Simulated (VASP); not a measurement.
# MgTe (Fm-3m) in VASP: further runs

Aim: see how the results for MgTe move with the level of theory and the settings. Levels: PBE, LDA, PBE0. Tasks: G0W0 quasiparticle levels, band structure.

Everything below comes from runs of VASP 6.6.1. Logs are shortened: lines on timing, memory, paths and dates and some standing lists are left out, and cuts for length are marked.

## 1. Starting point

Symmetry: Fm-3m, No. 225, cubic system. Conventional cell: a = 5.945 Å, b = 5.945 Å, c = 5.945 Å, α = 90.00°, β = 90.00°, γ = 90.00°. Te (site symmetry m-3m) is surrounded by 6 Mg at 2.97 Å. Around Mg (site symmetry m-3m) lie 6 Te at 2.97 Å.

The cell comes from a database or a generator and needn't be the stable form of this composition.

## 2. G0W0 quasiparticle levels, PBE

File POSCAR:

```
MgTe
1.0
    0.0000000000      2.9723952200      2.9723952200
    2.9723952200      0.0000000000      2.9723952200
    2.9723952200      2.9723952200      0.0000000000
Te Mg
1 1
Direct
    0.5000000000      0.5000000000      0.5000000000
    0.0000000000      0.0000000000      0.0000000000
```

File INCAR.step1:

```
SYSTEM = MgTe
  PREC = Accurate
  ENCUT = 450
  EDIFF = 1E-8
  ISMEAR = 0
  SIGMA = 0.01
  LREAL = .False.
  LASPH = .True.
  NELM = 100
  ALGO = Normal
  LWAVE = .True.
  LCHARG = .False.
  GGA = PE
```

File INCAR.step2:

```
SYSTEM = MgTe
  PREC = Accurate
  ENCUT = 450
  EDIFF = 1E-8
  ISMEAR = 0
  SIGMA = 0.01
  LREAL = .False.
  LASPH = .True.
  NELM = 1
  ALGO = Exact
  LWAVE = .True.
  LCHARG = .False.
  GGA = PE
  NBANDS = 33
  LOPTICS = .True.
  ISTART = 1
```

File INCAR.step3:

```
SYSTEM = MgTe
  PREC = Accurate
  ENCUT = 450
  EDIFF = 1E-8
  ISMEAR = 0
  SIGMA = 0.01
  LREAL = .False.
  LASPH = .True.
  ALGO = EVGW0
  LWAVE = .False.
  LCHARG = .False.
  GGA = PE
  NELMGW = 1
  NBANDS = 33
  ENCUTGW = 140
  NOMEGA = 50
  PRECFOCK = Fast
  ISTART = 1
  NBANDSGW = 12
```

File KPOINTS:

```
Automatic mesh
0
Gamma
  4 4 4
  0 0 0
```

Potentials or basis: VASP PAW PBE potentials, release 64 (Te_GW, Mg_GW).

Run with:

```bash
> cat potpaw_PBE.64/Te_GW/POTCAR potpaw_PBE.64/Mg_GW/POTCAR > POTCAR
> cp INCAR.step1 INCAR
> mpirun -np 1 vasp_std > vasp.out
> cp INCAR.step2 INCAR
> mpirun -np 1 vasp_std > vasp.out
> cp INCAR.step3 INCAR
> mpirun -np 1 vasp_std > vasp.out
```

OUTCAR:

```text
SYSTEM = MgTe
   PREC = Accurate
   ENCUT = 450
   EDIFF = 1E-8
   ISMEAR = 0
   LREAL = .False.
   LASPH = .True.
   GGA = PE
   NELMGW = 1
   ENCUTGW = 140
   PRECFOCK = Fast
   ISTART = 1

 ion  position               nearest neighbor table
   1  0.500  0.500  0.500-   2 2.97   2 2.97   2 2.97   2 2.97   2 2.97   2 2.97
   2  0.000  0.000  0.000-   1 2.97   1 2.97   1 2.97   1 2.97   1 2.97   1 2.97

  LATTYP: Found a face centered cubic cell.
 ALAT       =     5.9447904400

  Lattice vectors:

 A1 = (   0.0000000000,   2.9723952200,   2.9723952200)
 A2 = (   2.9723952200,   0.0000000000,   2.9723952200)
 A3 = (   2.9723952200,   2.9723952200,   0.0000000000)

Analysis of symmetry for initial positions (statically):
=====================================================================
 Subroutine PRICEL returns:
 Original cell was already a primitive cell.

 Routine SETGRP: Setting up the symmetry group for a
 face centered cubic supercell.

 Subroutine GETGRP returns: Found 48 space group operations
 (whereof 48 operations were pure point group operations)
 out of a pool of 48 trial point group operations.

The static configuration has the point symmetry O_h .

Analysis of symmetry for dynamics (positions and initial velocities):
=====================================================================
 Subroutine PRICEL returns:
 Original cell was already a primitive cell.

 Routine SETGRP: Setting up the symmetry group for a
 face centered cubic supercell.

 Subroutine GETGRP returns: Found 48 space group operations
 (whereof 48 operations were pure point group operations)
 out of a pool of 48 trial point group operations.

The dynamic configuration has the point symmetry O_h .

 Subroutine INISYM returns: Found 48 space group operations
 (whereof 48 operations are pure point group operations),
 and found     1 'primitive' translations

----------------------------------------------------------------------------------------

                                     Primitive cell

  volume of cell :      52.5230

  direct lattice vectors                    reciprocal lattice vectors
     0.000000000  2.972395220  2.972395220    -0.168214508  0.168214508  0.168214508
     2.972395220  0.000000000  2.972395220     0.168214508 -0.168214508  0.168214508
     2.972395220  2.972395220  0.000000000     0.168214508  0.168214508 -0.168214508

  length of vectors
     4.203601633  4.203601633  4.203601633     0.291356075  0.291356075  0.291356075

  position of ions in fractional coordinates (direct lattice)
     0.500000000  0.500000000  0.500000000
     0.000000000  0.000000000  0.000000000

  ion indices of the primitive-cell ions
   primitive index   ion index
                 1           1
                 2           2

----------------------------------------------------------------------------------------

 KPOINTS: Automatic mesh

Automatic generation of k-mesh.
 Grid dimensions read from file:
 generate k-points for:    4    4    4

 Generating k-lattice:

  Cartesian coordinates                     Fractional coordinates (reciprocal lattice)
    -0.042053627  0.042053627  0.042053627     0.250000000  0.000000000  0.000000000
     0.042053627 -0.042053627  0.042053627     0.000000000  0.250000000  0.000000000
     0.042053627  0.042053627 -0.042053627     0.000000000  0.000000000  0.250000000

  Length of vectors
     0.072839019  0.072839019  0.072839019

  Shift w.r.t. Gamma in fractional coordinates (k-lattice)
     0.000000000  0.000000000  0.000000000

 Subroutine IBZKPT returns following result:
 ===========================================

 Found      8 irreducible k-points:

 Following reciprocal coordinates:
            Coordinates               Weight
  0.000000  0.000000  0.000000      1.000000
  0.250000  0.000000  0.000000      8.000000
  0.500000  0.000000  0.000000      4.000000
  0.250000  0.250000  0.000000      6.000000
  0.500000  0.250000  0.000000     24.000000
 -0.250000  0.250000  0.000000     12.000000
  0.500000  0.500000  0.000000      3.000000
 -0.250000  0.500000  0.250000      6.000000
   k-points           NKPTS =      8   k-points in BZ     NKDIM =     64   number of bands    NBANDS=     33
   number of dos      NEDOS =    301   number of ions     NIONS =      2
   total plane-waves  NPLWV =  27000
   dimension x,y,z NGX =    30 NGY =   30 NGZ =   30
   dimension x,y,z NGXF=    60 NGYF=   60 NGZF=   60
   ions per type =               1   1
   NGX,Y,Z   is equivalent  to a cutoff of  11.86, 11.86, 11.86 a.u.
   NGXF,Y,Z  is equivalent  to a cutoff of  23.73, 23.73, 23.73 a.u.
 SYSTEM =  MgTe
   PREC   = accura    normal or accurate (medium, high low for compatibility)
   ISTART =      1    job   : 0-new  1-cont  2-samecut
   ICHARG =      0    charge: 1-file 2-atom 10-const
   ISPIN  =      1    spin polarized calculation?
   LNONCOLLINEAR =      F non collinear calculations
   LSORBIT =      F    spin-orbit coupling
   LASPH  =      T    aspherical Exc in radial PAW
   ENCUT  =  450.0 eV  33.07 Ry    5.75 a.u.   7.27  7.27  7.27*2*pi/ulx,y,z
   NELM   =     60;   NELMIN=  2; NELMDL=  0     # of ELM steps
   EDIFF  = 0.1E-07   stopping-criterion for ELM
   LREAL  =      F    real-space projection
   EDIFFG = 0.1E-06   stopping-criterion for IOM
   NSW    =      0    number of steps for IOM
   IBRION =     -1    ionic relax: 0-MD 1-quasi-New 2-CG
   NFREE  =      0    steps in history (QN), initial steepest desc. (CG)
   ISIF   =      0    stress and relaxation
   ISYM   =      3    0-nonsym 1-usesym 2-fastsym
   POTIM  = 0.5000    time-step for ionic-motion
   TEBEG  =    0.0;   TEEND  =   0.0 temperature during run
   PSTRESS=    0.0 pullay stress
   NELECT =       8.0000    total number of electrons
   NUPDOWN=      -1.0000    fix difference up-down
   EMIN   =  10.00;   EMAX   =-10.00  energy-range for DOS
   EFERMI =   0.00;   METHOD = LEGACY
   ISMEAR =     0;   SIGMA  =   0.01  broadening in eV -4-tet -1-fermi 0-gaus
   EFERMI_NEDOS =   21; number of points for ismear=-14 and -15
   IALGO  =     38    algorithm
   IMIX   =      4    mixing-type and parameters
     AMIX     =   0.40;   BMIX     =  1.00
     AMIX_MAG =   1.60;   BMIX_MAG =  1.00
  volume/ion in A,a.u.               =      26.26       177.22
  Fermi-wavevector in a.u.,A,eV,Ry     =   0.874289  1.652166 10.400035  0.764381
  Thomas-Fermi vector in A             =   1.993799
   LORBIT       =      0    0 simple, 1 ext, 2 COOP (PROOUT), +10 PAW based schemes
   GGA     = PE    functional components
   LHFCALC =     T    Hartree Fock is set to
   PRECFOCK=fast      Normal, Fast or Accurate (Low or Medium for compatibility)
   ENCUT4O =  -1.0   cutoff for four orbital integrals eV
   NKREDX  =     1    reduce k-point grid by
   NKREDY  =     1    reduce k-point grid by
   NKREDZ  =     1    reduce k-point grid by
   AEXX    =    1.0000 exact exchange contribution
   HFSCREEN=    0.0000 screening length (either q_TF or 0.3 A-1)
   HFSCREENC=   0.0000 screening length for correlation (either q_TF or 0.3 A-1)
   ENCUTFOCK=  -1.0 apply spherical cutoff to Coloumb kernel
   IVDW    =     0    specifies the selected vdW correction
   LEPSILON=     F    determine dielectric tensor
   LRPA    =     F    only Hartree local field effects (RPA)
   LRPAFORCE           =     F    calculate RPA forces
   ENCUTGW             = 140.0    cutoff for response function in eV
   ENCUTGWSOFT         = 112.0    soft cutoff for Coulomb kernel in GW response function in eV
   ENCUTLF             =  -1.0    cutoff for local field effects
   NELMGW              =     1    number of iterations in solving QP/BSE equation
   NELMHF              =     1    number of iterations in the inner HF iteration
   NKREDLFX            =     1    NKREDLFY  =   1   NKREDLFZ  =   1
 non-spin polarized calculation
 Gauss-broadening in eV      SIGMA  =   0.01
  energy-cutoff  :      450.00
  volume of cell :       52.52
 maximum number of plane-waves:      1158
 NGX is ok and might be reduce to    30
  NGX = 16; NGY = 16; NGZ = 16
   NGX = 15   NGY = 15   NGZ = 15
 maximum number of plane-waves:       210

 QP shifts <psi_nk| G(iteration)W_0 |psi_nk>: iteration 1
 for sc-GW calculations column KS-energies equals QP-energies in previous step
 and V_xc(KS)=  KS-energies - (<T + V_ion + V_H > + <T+V_H+V_ion>^1  + <V_x>^1)

 k-point   1 :       0.0000    0.0000    0.0000
  band No.  KS-energies  QP-energies   sigma(KS)   V_xc(KS)     V^pw_x(r,r')   Z            occupation Imag(sigma)

      1      -6.8181      -7.0899     -10.9669     -10.5694     -17.1839       0.6836       2.0000       1.2615
      2       4.6025       4.4226     -10.9180     -10.6825     -12.7040       0.7635       2.0000       0.0701
      3       4.6025       4.4226     -10.9180     -10.6825     -12.7040       0.7635       2.0000       0.0701
      4       4.6025       4.4226     -10.9180     -10.6825     -12.7040       0.7635       2.0000       0.0701
      5       6.7716       7.5996      -7.8489      -8.9148      -4.5612       0.7768       0.0000      -0.0781
      6      10.6027      11.0606      -7.4517      -8.0497      -3.5654       0.7657       0.0000      -0.1163
      7      10.6027      11.0606      -7.4517      -8.0497      -3.5654       0.7657       0.0000      -0.1163
      8      10.6027      11.0606      -7.4517      -8.0497      -3.5654       0.7657       0.0000      -0.1163
      9      12.8720      13.4928      -7.9789      -8.8077      -3.7294       0.7490       0.0000      -0.2178
     10      12.8720      13.4928      -7.9789      -8.8077      -3.7294       0.7490       0.0000      -0.2178
     11      12.8979      13.4091      -7.4540      -8.1501      -2.3696       0.7345       0.0000      -0.3787
     12      12.8979      13.4091      -7.4540      -8.1501      -2.3696       0.7345       0.0000      -0.3787

 k-point   2 :       0.2500    0.0000    0.0000
  band No.  KS-energies  QP-energies   sigma(KS)   V_xc(KS)     V^pw_x(r,r')   Z            occupation Imag(sigma)

      1      -6.3341      -6.5574     -11.0947     -10.7709     -17.1507       0.6898       2.0000       1.1815
      2       1.6338       1.3115      -9.9991      -9.5601     -12.4341       0.7343       2.0000       0.1518
      3       4.3179       4.1083     -10.8354     -10.5602     -12.6523       0.7619       2.0000       0.0754
      4       4.3179       4.1083     -10.8354     -10.5602     -12.6523       0.7619       2.0000       0.0754
      5       8.0257       8.6354      -7.6341      -8.4202      -4.1312       0.7755       0.0000      -0.0852
      6       9.9507      10.4563      -7.5785      -8.2430      -3.6260       0.7609       0.0000      -0.1369
      7       9.9507      10.4563      -7.5785      -8.2430      -3.6260       0.7609       0.0000      -0.1369
      8      11.0681      11.7671      -8.1153      -9.0472      -3.8812       0.7502       0.0000      -0.2057
      9      12.0593      12.5163      -7.1265      -7.7406      -2.4822       0.7441       0.0000      -0.2304
     10      12.3164      12.8311      -7.5564      -8.2387      -3.2206       0.7543       0.0000      -0.2087
     11      12.3164      12.8311      -7.5564      -8.2387      -3.2206       0.7543       0.0000      -0.2087
     12      17.1121      17.5907      -7.0810      -7.7123      -2.0174       0.7582       0.0000      -0.5201
[... 68 lines left out ...]
      1      -5.3286      -5.4081     -11.4871     -11.3725     -17.2100       0.6938       2.0000       0.9921
      2       0.4981       0.0145      -9.8219      -9.1517     -12.7709       0.7216       2.0000       0.2228
      3       2.7752       2.4217     -10.3841      -9.9089     -12.5761       0.7438       2.0000       0.1101
      4       2.7752       2.4217     -10.3841      -9.9089     -12.5761       0.7438       2.0000       0.1101
      5       4.9939       5.4568      -7.4516      -8.0496      -4.5723       0.7741       0.0000      -0.0596
      6       7.6769       7.9680      -7.1853      -7.5561      -3.7078       0.7852       0.0000      -0.0772
      7      14.6097      15.3200      -8.0162      -8.9778      -2.9052       0.7387       0.0000      -0.4994
      8      14.6097      15.3200      -8.0162      -8.9778      -2.9052       0.7387       0.0000      -0.4994
      9      15.2791      16.0004      -8.2608      -9.2279      -3.5135       0.7458       0.0000      -0.4276
     10      15.5103      16.2711      -8.4514      -9.4835      -3.5233       0.7372       0.0000      -0.4932
     11      18.1902      18.7962      -7.6852      -8.4958      -2.5433       0.7476       0.0000      -0.6370
     12      18.1902      18.7962      -7.6852      -8.4958      -2.5433       0.7476       0.0000      -0.6370

 k-point   8 :      -0.2500    0.5000    0.2500
  band No.  KS-energies  QP-energies   sigma(KS)   V_xc(KS)     V^pw_x(r,r')   Z            occupation Imag(sigma)

      1      -5.2895      -5.3554     -11.5088     -11.4130     -17.2369       0.6879       2.0000       0.9744
      2       1.3593       0.9172      -9.9316      -9.3267     -12.5081       0.7309       2.0000       0.1665
      3       1.3593       0.9172      -9.9316      -9.3267     -12.5081       0.7309       2.0000       0.1665
      4       1.8359       1.5174      -9.6433      -9.2131     -11.8065       0.7404       2.0000       0.1320
      5       7.8318       8.4222      -8.5199      -9.2903      -5.3207       0.7665       0.0000      -0.0903
      6       9.8517      10.4185      -7.5261      -8.2765      -3.4447       0.7552       0.0000      -0.1434
      7      11.0131      11.4934      -7.6851      -8.3137      -3.6741       0.7640       0.0000      -0.1445
      8      11.0131      11.4934      -7.6851      -8.3137      -3.6741       0.7640       0.0000      -0.1445
      9      15.4797      16.1898      -7.9403      -8.9103      -2.7480       0.7321       0.0000      -0.5624
     10      15.4797      16.1898      -7.9403      -8.9103      -2.7480       0.7321       0.0000      -0.5624
     11      17.4091      18.2971      -7.9062      -9.0817      -2.8988       0.7554       0.0000      -0.6248
     12      18.8780      19.6627      -8.3505      -9.3947      -3.2908       0.7515       0.0000      -0.6561
```

It took 29 s on 1 thread of Intel Xeon 6975P-C (Granite Rapids), shared host; peak memory 0.43 GiB.

Results:

- Band gap on the k mesh, mean-field level: 0.39 eV, indirect (least direct gap 2.17 eV)
- Quasiparticle gap: 1.03 eV
- Least direct quasiparticle gap: 3.04 eV

Mean-field levels at points of the mesh, in eV from the valence-band top:
```csv
k point,band 1,band 2,band 3,band 4,band 5,band 6,band 7,band 8
"(0.00, 0.00, 0.00)",-11.42,0.00,0.00,0.00,2.17,6.00,6.00,6.00
"(0.50, 0.00, 0.00)",-10.28,-4.87,-0.51,-0.51,3.17,4.41,4.41,6.04
"(0.50, 0.50, 0.00)",-9.93,-4.10,-1.83,-1.83,0.39,3.07,10.01,10.01
```

Caveat: the k mesh is coarse (spacing up to 0.46 Å⁻¹), so the values aren't converged; screening cutoff and mesh are small and nothing is extrapolated, so the quasiparticle values aren't converged; spin-orbit coupling is left out, which moves the levels of the heavy elements.

(Continued in part 2 of 3.)

Refining the calculation:

The output of one of the VASP runs behind these results (MgTe, GW on PBE, 4×4×4 mesh) holds a warning:

```
Automatic setting of frequency mesh for GW failed. Frequency mesh
properly not suitable for determining QP energies. Consider
increasing number of kpoints.
```

The frequency grid, with NOMEGA = 50 and OMEGAMAX left to VASP, is too coarse for a Kohn–Sham gap of 0.39 eV. The warning speaks of k-points, but it appears when OMEGAMAX/NOMEGA is more than about half the Kohn–Sham gap, and a denser frequency grid ends it on the same k mesh.

So the calculation was run again with these lines in the INCAR, and nothing else changed:

```
NOMEGA = 176
OMEGAMAX = 30
```

The warning no longer appears. A third run, with NOMEGA = 272, tests whether that is enough.

|  | first run | second run | third run |
| --- | --- | --- | --- |
| quasiparticle gap (eV) | 1.03 | 1.01 | 1.01 |
| least direct quasiparticle gap (eV) | 3.04 | 3.01 | 3.00 |

Here the coarse grid did little harm: the three values of the gap lie within 0.02 eV, and those of the direct gap within 0.04 eV. That could only be known by checking. The k mesh, the bands and the response cutoff are unchanged, so this says nothing about their convergence.

All runs used VASP 6.6.1, the later ones in a build with local bug fixes that don't change this comparison. The second took 53 s on one core of an Intel Xeon 6975P-C, on a shared host.
